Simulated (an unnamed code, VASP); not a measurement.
**TiAl5: VASP beside the unnamed code**

INCAR

```
PREC = Accurate
ENCUT = 600
EDIFF = 1E-6
ISMEAR = 0
SIGMA = 0.1
LREAL = False
LASPH = True
NELM = 100
ALGO = Fast
ISIF = 3
LWAVE = False
LCHARG = False
GGA = PE
IBRION = 2
NSW = 100
EDIFFG = -0.01
```

The input KPOINTS:

```
regular mesh
0
Gamma
  18 18 4
```

The input POSCAR:

```
TiAl5
1.0
    2.8643190692      0.0000000000      0.0000000000
   -1.4321595346      2.4805730785      0.0000000000
    0.0000000000      0.0000000000     14.0196596277
Ti Al
1 5
Direct
    0.6666666667      0.3333333333      0.3395679730
    0.0000000000      0.0000000000      0.0071195161
    0.3333333333      0.6666666667      0.1748718051
    0.3333333333      0.6666666667      0.5027626760
    0.6666666667      0.3333333333      0.6686774184
    0.3333333333      0.6666666667      0.8392232712
```

Input for the unnamed code:

```yaml
crystal:
  lattice:
    - [2.8643190692, 0.0, 0.0]
    - [-1.4321595346, 2.4805730785, 0.0]
    - [0.0, 0.0, 14.0196596277]
  atoms:
    - { symbol: Ti, position: [0.6666666667, 0.3333333333, 0.339567973] }
    - { symbol: Al, position: [0.0, 0.0, 0.0071195161] }
    - { symbol: Al, position: [0.3333333333, 0.6666666667, 0.1748718051] }
    - { symbol: Al, position: [0.3333333333, 0.6666666667, 0.502762676] }
    - { symbol: Al, position: [0.6666666667, 0.3333333333, 0.6686774184] }
    - { symbol: Al, position: [0.3333333333, 0.6666666667, 0.8392232712] }
basis:
  ecutwfc: 420
kpoints:
  mp_grid: { grid: [18, 18, 4] }
hamiltonian:
  xc: pbe
scf:
  occupations: { method: gaussian, width: 0.1 }
output:
  forces: true
  stress: true
  eigenvalues: true
  write_density: true
  write_potential: true
  elf: true
  volumetric_format: npy
relax:
  adjacent_minimum: "off"
  f_tol: 0.01
  max_steps: 80
  cell: { stress_tol: 0.05 }
```

Alike in both runs: task relaxation of cell and atoms; functional PBE; k mesh 18 × 18 × 4; occupations gaussian, width 0.1 eV; no spin polarisation.

|  | VASP | unnamed code |
| --- | --- | --- |
| version | VASP 6.6.1 | unnamed code |
| potentials or method | VASP PAW PBE potentials, release 64 (Ti_sv, Al) | scalar-relativistic, plane waves, PAW |
| plane-wave cutoff (eV) | 600 | 420 |
| valence electrons in the cell | 27 | 27 |

The unnamed code gave:

* gap on the k mesh at the Fermi level, each at its own relaxed structure (eV): none
* relaxed volume (Å³/atom): 16.65
* relaxed length of the cell vector where the two differ most in proportion (Å): 14.000

Problem. Which values does VASP return?

Solution. gap on the k mesh at the Fermi level, each at its own relaxed structure (eV): none; relaxed volume (Å³/atom): 16.64; relaxed length of the cell vector where the two differ most in proportion (Å): 13.997.

A gap of «none» marks a metal or a gap that the smearing closes.

Noted on VASP's run: too few bands were computed for a metal, which may touch its energy and stress.

Run times:

|  | VASP | unnamed code |
| --- | --- | --- |
| wall time | not given | 45 s |
| run on | 1 core | 1 thread |
| processor | Intel Xeon Platinum 8488C (Sapphire Rapids) | AMD EPYC 9R45 (Zen 5) |
| launch command | `mpirun -np 1 vasp_std > vasp.out` | `dft run input.yaml --threads 1 --pin off --max-ram 2560MiB --backend cpu --events-out ev --progress --plain --runs-dir out` |

Each time is that of a single run on a shared host, so it is rough. The unnamed code's time covers its whole relaxation, of 4 steps. The unnamed code was a development build. These times show the scale of the cost.

A second look at the settings:

There is a warning in the output of the VASP run above:

```
Your highest band is occupied at some k-points! Unless you are
performing a calculation for an insulator or semiconductor, without
unoccupied bands, you have included TOO FEW BANDS!! Please increase
the parameter NBANDS in file INCAR to ensure that the highest band
is unoccupied at all k-points. It is always recommended to include
a few unoccupied bands to accelerate the convergence of
molecular-dynamics runs (even for insulators or semiconductors),
since the presence of unoccupied bands improves wavefunction
prediction and helps to suppress 'band-crossings'.
```

With 17 bands the highest one wasn't always empty. A run without an empty band can't tell whether further states should be occupied, and if they should, its results are off.

The run was repeated with this line in the INCAR, and nothing else changed:

```
NBANDS = 24
```

The warning no longer appears.

|  | first run | second run |
| --- | --- | --- |
| relaxed volume per atom (Å³) | 16.64 | 16.63 |
| relaxed length of the third cell vector (Å) | 13.997 | 13.997 |

Here the values hardly move, which could only be known by checking.

Both runs used VASP 6.6.1, the later one in a build with local bug fixes.
